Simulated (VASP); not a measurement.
# KRuN (Cm) in VASP: evGW0 quasiparticle levels with PBE

Aim: the evGW0 quasiparticle levels of KRuN with PBE.

Everything below comes from runs of VASP 6.6.1. Logs are shortened: lines on timing, memory, paths and dates and some standing lists are left out, and cuts for length are marked.

## 1. Starting point

Symmetry: Cm, No. 8, monoclinic system. Conventional cell: a = 5.682 Å, b = 3.291 Å, c = 5.914 Å, α = 90.00°, β = 108.65°, γ = 90.00°. Ru (site symmetry m) is surrounded by 3 N at 1.95 Å. K (site symmetry m) has 4 N at 2.97 to 3.31 Å and 6 K at 3.28 to 3.29 Å and 3 Ru at 3.32 Å as nearest neighbours. N (site symmetry m) is surrounded by 3 Ru at 1.95 Å.

The cell comes from a database or a generator and needn't be the stable form of this composition.

## 2. EvGW0 quasiparticle levels, PBE

POSCAR

```
KRuN
1.0
    2.8411024619     -1.6455321026      0.0000000000
    2.8411024619      1.6455321026      0.0000000000
   -1.8915224924      0.0000000000      5.6028914484
Ru K N
1 1 1
Direct
    0.4229420000      0.4229420000      0.5454880000
    0.9277120000      0.9277120000      0.0591830000
    0.7313450000      0.7313450000      0.4683280000
```

INCAR.step1

```
ALGO = Fast
EDIFF = 1E-8
ENCUT = 450
GGA = PE
ISMEAR = 0
LASPH = True
LCHARG = False
LREAL = False
LWAVE = True
NELM = 100
PREC = Accurate
SIGMA = 0.01
```

INCAR.step2

```
ALGO = Exact
EDIFF = 1E-8
ENCUT = 450
GGA = PE
ISMEAR = 0
ISTART = 1
LASPH = True
LCHARG = False
LOPTICS = True
LREAL = False
LWAVE = True
NBANDS = 142
NELM = 1
PREC = Accurate
SIGMA = 0.01
```

INCAR.step3

```
ALGO = EVGW0
EDIFF = 1E-8
ENCUT = 450
ENCUTGW = 150
GGA = PE
ISMEAR = 0
ISTART = 1
LASPH = True
LCHARG = False
LREAL = False
LWAVE = False
NBANDS = 142
NBANDSGW = 23
NELMGW = 4
NOMEGA = 48
PREC = Accurate
PRECFOCK = Fast
SIGMA = 0.01
```

KPOINTS

```
k-points
0
Gamma
  4 4 2
```

Potentials or basis: VASP PAW PBE potentials, release 64 (Ru_sv_GW, K_sv_GW, N_GW).

Started as:

```sh
$ cat potpaw_PBE.64/Ru_sv_GW/POTCAR potpaw_PBE.64/K_sv_GW/POTCAR potpaw_PBE.64/N_GW/POTCAR > POTCAR
$ cp INCAR.step1 INCAR
$ mpirun -np 1 vasp_std > vasp.out
$ cp INCAR.step2 INCAR
$ mpirun -np 1 vasp_std > vasp.out
$ cp INCAR.step3 INCAR
$ mpirun -np 1 vasp_std > vasp.out
```

OUTCAR:

```text
EDIFF = 1E-8
   ENCUT = 450
   ENCUTGW = 150
   GGA = PE
   ISMEAR = 0
   ISTART = 1
   LASPH = True
   LREAL = False
   NELMGW = 4
   PREC = Accurate
   PRECFOCK = Fast

 ion  position               nearest neighbor table
   1  0.423  0.423  0.545-   3 1.95   3 1.95   3 1.95
   2  0.928  0.928  0.059-
   3  0.731  0.731  0.468-   1 1.95   1 1.95   1 1.95

  LATTYP: Found a base centered monoclinic cell.
 ALAT       =     5.6822049238
 B/A-ratio  =     0.5791878768
 C/A-ratio  =     1.0407165858
 COS(beta)  =    -0.3198616269

  Lattice vectors:

 A1 = (   2.8411024619,  -1.6455321026,   0.0000000000)
 A2 = (   2.8411024619,   1.6455321026,   0.0000000000)
 A3 = (  -1.8915224924,   0.0000000000,   5.6028914484)

Analysis of symmetry for initial positions (statically):
=====================================================================
 Subroutine PRICEL returns:
 Original cell was already a primitive cell.

 Routine SETGRP: Setting up the symmetry group for a
 base centered monoclinic supercell.

 Subroutine GETGRP returns: Found  2 space group operations
 (whereof  2 operations were pure point group operations)
 out of a pool of  4 trial point group operations.

The static configuration has the point symmetry C_1h.

Analysis of symmetry for dynamics (positions and initial velocities):
=====================================================================
 Subroutine PRICEL returns:
 Original cell was already a primitive cell.

 Routine SETGRP: Setting up the symmetry group for a
 base centered monoclinic supercell.

 Subroutine GETGRP returns: Found  2 space group operations
 (whereof  2 operations were pure point group operations)
 out of a pool of  4 trial point group operations.

The dynamic configuration has the point symmetry C_1h.

 Subroutine INISYM returns: Found  2 space group operations
 (whereof  2 operations are pure point group operations),
 and found     1 'primitive' translations

----------------------------------------------------------------------------------------

                                     Primitive cell

  volume of cell :      52.3884

  direct lattice vectors                    reciprocal lattice vectors
     2.841102462 -1.645532103  0.000000000     0.175988021 -0.303853081  0.059413127
     2.841102462  1.645532103  0.000000000     0.175988021  0.303853081  0.059413127
    -1.891522492  0.000000000  5.602891448     0.000000000  0.000000000  0.178479274

  length of vectors
     3.283236071  3.283236071  5.913564908     0.356129749  0.356129749  0.178479274

  position of ions in fractional coordinates (direct lattice)
     0.422942000  0.422942000  0.545488000
     0.927712000  0.927712000  0.059183000
     0.731345000  0.731345000  0.468328000

  ion indices of the primitive-cell ions
   primitive index   ion index
                 1           1
                 2           2
                 3           3

----------------------------------------------------------------------------------------

 KPOINTS: k-points

Automatic generation of k-mesh.
 Grid dimensions read from file:
 generate k-points for:    4    4    2

 Generating k-lattice:

  Cartesian coordinates                     Fractional coordinates (reciprocal lattice)
     0.043997005 -0.075963270  0.014853282     0.250000000  0.000000000  0.000000000
     0.043997005  0.075963270  0.014853282     0.000000000  0.250000000  0.000000000
     0.000000000  0.000000000  0.089239637     0.000000000  0.000000000  0.500000000

  Length of vectors
     0.089032437  0.089032437  0.089239637

  Shift w.r.t. Gamma in fractional coordinates (k-lattice)
     0.000000000  0.000000000  0.000000000

 Subroutine IBZKPT returns following result:
 ===========================================

 Found     14 irreducible k-points:

 Following reciprocal coordinates:
            Coordinates               Weight
  0.000000  0.000000  0.000000      1.000000
  0.250000  0.000000  0.000000      4.000000
  0.500000  0.000000  0.000000      2.000000
  0.250000  0.250000  0.000000      2.000000
  0.500000  0.250000 -0.000000      4.000000
 -0.250000  0.250000  0.000000      2.000000
  0.500000  0.500000  0.000000      1.000000
  0.000000  0.000000  0.500000      1.000000
  0.250000  0.000000  0.500000      4.000000
  0.500000  0.000000  0.500000      2.000000
  0.250000  0.250000  0.500000      2.000000
  0.500000  0.250000  0.500000      4.000000
 -0.250000  0.250000  0.500000      2.000000
  0.500000  0.500000  0.500000      1.000000
   k-points           NKPTS =     14   k-points in BZ     NKDIM =     32   number of bands    NBANDS=    142
   number of dos      NEDOS =    301   number of ions     NIONS =      3
   total plane-waves  NPLWV =  24192
   dimension x,y,z NGX =    24 NGY =   24 NGZ =   42
   dimension x,y,z NGXF=    48 NGYF=   48 NGZF=   84
   ions per type =               1   1   1
   NGX,Y,Z   is equivalent  to a cutoff of  12.15, 12.15, 11.81 a.u.
   NGXF,Y,Z  is equivalent  to a cutoff of  24.30, 24.30, 23.61 a.u.
 SYSTEM =  unknown system
   PREC   = accura    normal or accurate (medium, high low for compatibility)
   ISTART =      1    job   : 0-new  1-cont  2-samecut
   ICHARG =      0    charge: 1-file 2-atom 10-const
   ISPIN  =      1    spin polarized calculation?
   LNONCOLLINEAR =      F non collinear calculations
   LSORBIT =      F    spin-orbit coupling
   LASPH  =      T    aspherical Exc in radial PAW
   ENCUT  =  450.0 eV  33.07 Ry    5.75 a.u.   5.68  5.68 10.23*2*pi/ulx,y,z
   NELM   =     60;   NELMIN=  2; NELMDL=  0     # of ELM steps
   EDIFF  = 0.1E-07   stopping-criterion for ELM
   LREAL  =      F    real-space projection
   EDIFFG = 0.1E-06   stopping-criterion for IOM
   NSW    =      0    number of steps for IOM
   IBRION =     -1    ionic relax: 0-MD 1-quasi-New 2-CG
   NFREE  =      0    steps in history (QN), initial steepest desc. (CG)
   ISIF   =      0    stress and relaxation
   ISYM   =      3    0-nonsym 1-usesym 2-fastsym
   POTIM  = 0.5000    time-step for ionic-motion
   TEBEG  =    0.0;   TEEND  =   0.0 temperature during run
   PSTRESS=    0.0 pullay stress
   NELECT =      30.0000    total number of electrons
   NUPDOWN=      -1.0000    fix difference up-down
   EMIN   =  10.00;   EMAX   =-10.00  energy-range for DOS
   EFERMI =   0.00;   METHOD = LEGACY
   ISMEAR =     0;   SIGMA  =   0.01  broadening in eV -4-tet -1-fermi 0-gaus
   EFERMI_NEDOS =   21; number of points for ismear=-14 and -15
   IALGO  =     38    algorithm
   IMIX   =      4    mixing-type and parameters
     AMIX     =   0.40;   BMIX     =  1.00
     AMIX_MAG =   1.60;   BMIX_MAG =  1.00
  volume/ion in A,a.u.               =      17.46       117.84
  Fermi-wavevector in a.u.,A,eV,Ry     =   1.359471  2.569029 25.145780  1.848163
  Thomas-Fermi vector in A             =   2.486216
   LORBIT       =      0    0 simple, 1 ext, 2 COOP (PROOUT), +10 PAW based schemes
   GGA     = PE    functional components
   LHFCALC =     T    Hartree Fock is set to
   PRECFOCK=fast      Normal, Fast or Accurate (Low or Medium for compatibility)
   ENCUT4O =  -1.0   cutoff for four orbital integrals eV
   NKREDX  =     1    reduce k-point grid by
   NKREDY  =     1    reduce k-point grid by
   NKREDZ  =     1    reduce k-point grid by
   AEXX    =    1.0000 exact exchange contribution
   HFSCREEN=    0.0000 screening length (either q_TF or 0.3 A-1)
   HFSCREENC=   0.0000 screening length for correlation (either q_TF or 0.3 A-1)
   ENCUTFOCK=  -1.0 apply spherical cutoff to Coloumb kernel
   IVDW    =     0    specifies the selected vdW correction
   LEPSILON=     F    determine dielectric tensor
   LRPA    =     F    only Hartree local field effects (RPA)
   LRPAFORCE           =     F    calculate RPA forces
   ENCUTGW             = 150.0    cutoff for response function in eV
   ENCUTGWSOFT         = 120.0    soft cutoff for Coulomb kernel in GW response function in eV
   ENCUTLF             =  -1.0    cutoff for local field effects
   NELMGW              =     4    number of iterations in solving QP/BSE equation
   NELMHF              =     1    number of iterations in the inner HF iteration
   NKREDLFX            =     1    NKREDLFY  =   1   NKREDLFZ  =   1
 non-spin polarized calculation
 Gauss-broadening in eV      SIGMA  =   0.01
  energy-cutoff  :      450.00
  volume of cell :       52.39
 maximum number of plane-waves:      1156
 NGX is ok and might be reduce to    24
  NGX = 14; NGY = 14; NGZ = 28
   NGX = 11   NGY = 11   NGZ = 21
 maximum number of plane-waves:       222
 NGX is ok and might be reduce to    14

 QP shifts <psi_nk| G(iteration)W_0 |psi_nk>: iteration 1
 for sc-GW calculations column KS-energies equals QP-energies in previous step
 and V_xc(KS)=  KS-energies - (<T + V_ion + V_H > + <T+V_H+V_ion>^1  + <V_x>^1)

 k-point   1 :       0.0000    0.0000    0.0000
  band No.  KS-energies  QP-energies   sigma(KS)   V_xc(KS)     V^pw_x(r,r')   Z            occupation Imag(sigma)

      1     -66.1333     -67.3436     -28.0126     -26.0304     -44.1654       0.6106       2.0000       3.1631
      2     -36.3154     -36.8614     -26.1473     -25.2819     -37.7963       0.6310       2.0000       2.3083
      3     -36.3054     -36.8504     -26.1491     -25.2853     -37.8037       0.6310       2.0000       2.3092
      4     -35.7887     -36.3014     -26.1847     -25.3633     -38.2070       0.6242       2.0000       2.4974
      5     -24.9744     -26.3127     -20.4420     -18.3772     -30.6396       0.6481       2.0000       1.8694
      6      -9.2018     -10.1421     -18.0603     -16.7153     -25.6350       0.6991       2.0000       1.5455
[... 366 lines left out ...]
     22      14.0647      15.9607     -11.1084     -13.4905      -6.3870       0.7960       0.0000      -0.6027
     23      16.4214      19.3748     -11.9618     -15.6058      -7.0284       0.8105       0.0000      -0.7769

 QP shifts <psi_nk| G(iteration)W_0 |psi_nk>: iteration 2

 k-point   1 :       0.0000    0.0000    0.0000
  band No. old QP-enery  QP-energies   sigma(KS)   T+V_ion+V_H  V^pw_x(r,r')   Z            occupation Imag(sigma)

      1     -67.3436     -67.7730     -27.9418     -40.1029     -44.1654       0.6125       2.0000       3.2677
      2     -36.8614     -37.0380     -26.1075     -11.0334     -37.7963       0.6315       2.0000       2.3465
      3     -36.8504     -37.0271     -26.1103     -11.0200     -37.8037       0.6313       2.0000       2.3471
      4     -36.3014     -36.4741     -26.1533     -10.4254     -38.2070       0.6228       2.0000       2.5366
      5     -26.3127     -26.8389     -20.5261      -6.5973     -30.6396       0.6491       2.0000       1.8063
      6     -10.1421     -10.4637     -18.1155       7.5134     -25.6350       0.6993       2.0000       1.5367
[... 366 lines left out ...]
     22      15.9607      16.2195     -11.2686      27.5551      -6.3870       0.7944       0.0000      -0.6714
     23      19.3748      19.6571     -12.3097      32.0272      -7.0284       0.8239       0.0000      -1.0624

 QP shifts <psi_nk| G(iteration)W_0 |psi_nk>: iteration 3

 k-point   1 :       0.0000    0.0000    0.0000
  band No. old QP-enery  QP-energies   sigma(KS)   T+V_ion+V_H  V^pw_x(r,r')   Z            occupation Imag(sigma)

      1     -67.7730     -67.9206     -27.9126     -40.1029     -44.1654       0.6086       2.0000       3.3103
      2     -37.0380     -37.0955     -26.0956     -11.0334     -37.7963       0.6316       2.0000       2.3600
      3     -37.0271     -37.0848     -26.0984     -11.0200     -37.8037       0.6316       2.0000       2.3606
      4     -36.4741     -36.5311     -26.1403     -10.4254     -38.2070       0.6227       2.0000       2.5538
      5     -26.8389     -26.9971     -20.4853      -6.5973     -30.6396       0.6492       2.0000       1.8366
      6     -10.4637     -10.5496     -18.0999       7.5134     -25.6350       0.6999       2.0000       1.5594
[... 366 lines left out ...]
     22      16.2195      16.2531     -11.2933      27.5551      -6.3870       0.7941       0.0000      -0.6816
     23      19.6571      19.6805     -12.3417      32.0272      -7.0284       0.8259       0.0000      -1.0904

 QP shifts <psi_nk| G(iteration)W_0 |psi_nk>: iteration 4

 k-point   1 :       0.0000    0.0000    0.0000
  band No. old QP-enery  QP-energies   sigma(KS)   T+V_ion+V_H  V^pw_x(r,r')   Z            occupation Imag(sigma)

      1     -67.9206     -67.9722     -27.9025     -40.1029     -44.1654       0.6085       2.0000       3.3249
      2     -37.0955     -37.1143     -26.0919     -11.0334     -37.7963       0.6319       2.0000       2.3645
      3     -37.0848     -37.1037     -26.0947     -11.0200     -37.8037       0.6320       2.0000       2.3652
      4     -36.5311     -36.5500     -26.1361     -10.4254     -38.2070       0.6227       2.0000       2.5596
      5     -26.9971     -27.0402     -20.4663      -6.5973     -30.6396       0.6488       2.0000       1.8507
      6     -10.5496     -10.5709     -18.0935       7.5134     -25.6350       0.6998       2.0000       1.5669
[... 350 lines left out ...]
      6     -11.6594     -11.6795     -19.3233       7.6371     -24.0919       0.7531       2.0000       0.8272
[... 15 lines left out ...]
     22      16.2531      16.2572     -11.2969      27.5551      -6.3870       0.7944       0.0000      -0.6829
     23      19.6805      19.6820     -12.3448      32.0272      -7.0284       0.8259       0.0000      -1.0919
```

It took 22 min on 1 thread of AMD EPYC 9R45 (Zen 5), shared host; peak memory 0.58 GiB.

What came out:

* Band gap on the k mesh, mean-field level: 0.88 eV, indirect (least direct gap 1.65 eV)
* Quasiparticle gap: 1.71 eV
* Least direct quasiparticle gap: 2.30 eV

Quasiparticle gap after each update of the energies (eV): 1.62, 1.70, 1.70, 1.71

Caveat: the k mesh is coarse (spacing up to 0.56 Å⁻¹), so the values aren't converged; the cutoff is under 1.25 times the usual one of these potentials, so pressure, stress and relaxed cells hold a basis-set (Pulay) error; screening cutoff and mesh are small and nothing is extrapolated, so the quasiparticle values aren't converged.

## 3. For comparison

An earlier run on the cell as given: functional PBE; potentials or basis VASP PAW PBE potentials, release 64 (Ru_pv, K_sv, N); cutoff 520 eV; k mesh 9 × 9 × 5; occupations fermi-dirac, width 0.05 eV; no spin polarisation.

- Pressure: -0.9 GPa
- Largest force: 0.164 eV/Å
- Band gap on the k mesh: 0.59 eV, indirect (least direct gap 1.24 eV)

A closer look at the VASP input:

The output of one of the VASP runs behind these results (KRuN, GW on PBE, 4×4×2 mesh) holds a warning:

```
Automatic setting of frequency mesh for GW failed. Frequency mesh
properly not suitable for determining QP energies. Consider
increasing number of kpoints.
```

The frequency grid, with NOMEGA = 48 and OMEGAMAX left to VASP, is too coarse for a Kohn–Sham gap of 0.88 eV. The warning speaks of k-points, but it appears when OMEGAMAX/NOMEGA is more than about half the Kohn–Sham gap, and a denser frequency grid ends it on the same k mesh.

So the calculation was run again with these lines in the INCAR, and nothing else changed:

```
NOMEGA = 96
OMEGAMAX = 30
```

The warning no longer appears. A third run, with NOMEGA = 192, tests whether that is enough.

|  | first run | second run | third run |
| --- | --- | --- | --- |
| quasiparticle gap (eV) | 1.71 | 1.40 | 1.37 |
| least direct quasiparticle gap (eV) | 2.30 | 1.90 | 1.85 |

The coarse grid made the gap 0.31 eV wider than the second run's. Refining further moves it by only 0.03 eV, so about 1.37 eV is the value to keep from these settings. The k mesh, the bands and the response cutoff are unchanged, so this says nothing about their convergence.

All runs used VASP 6.6.1, the later ones in a build with local bug fixes that don't change this comparison. The second took 53 min on one core of an Intel Xeon Platinum 8375C, on a shared host.
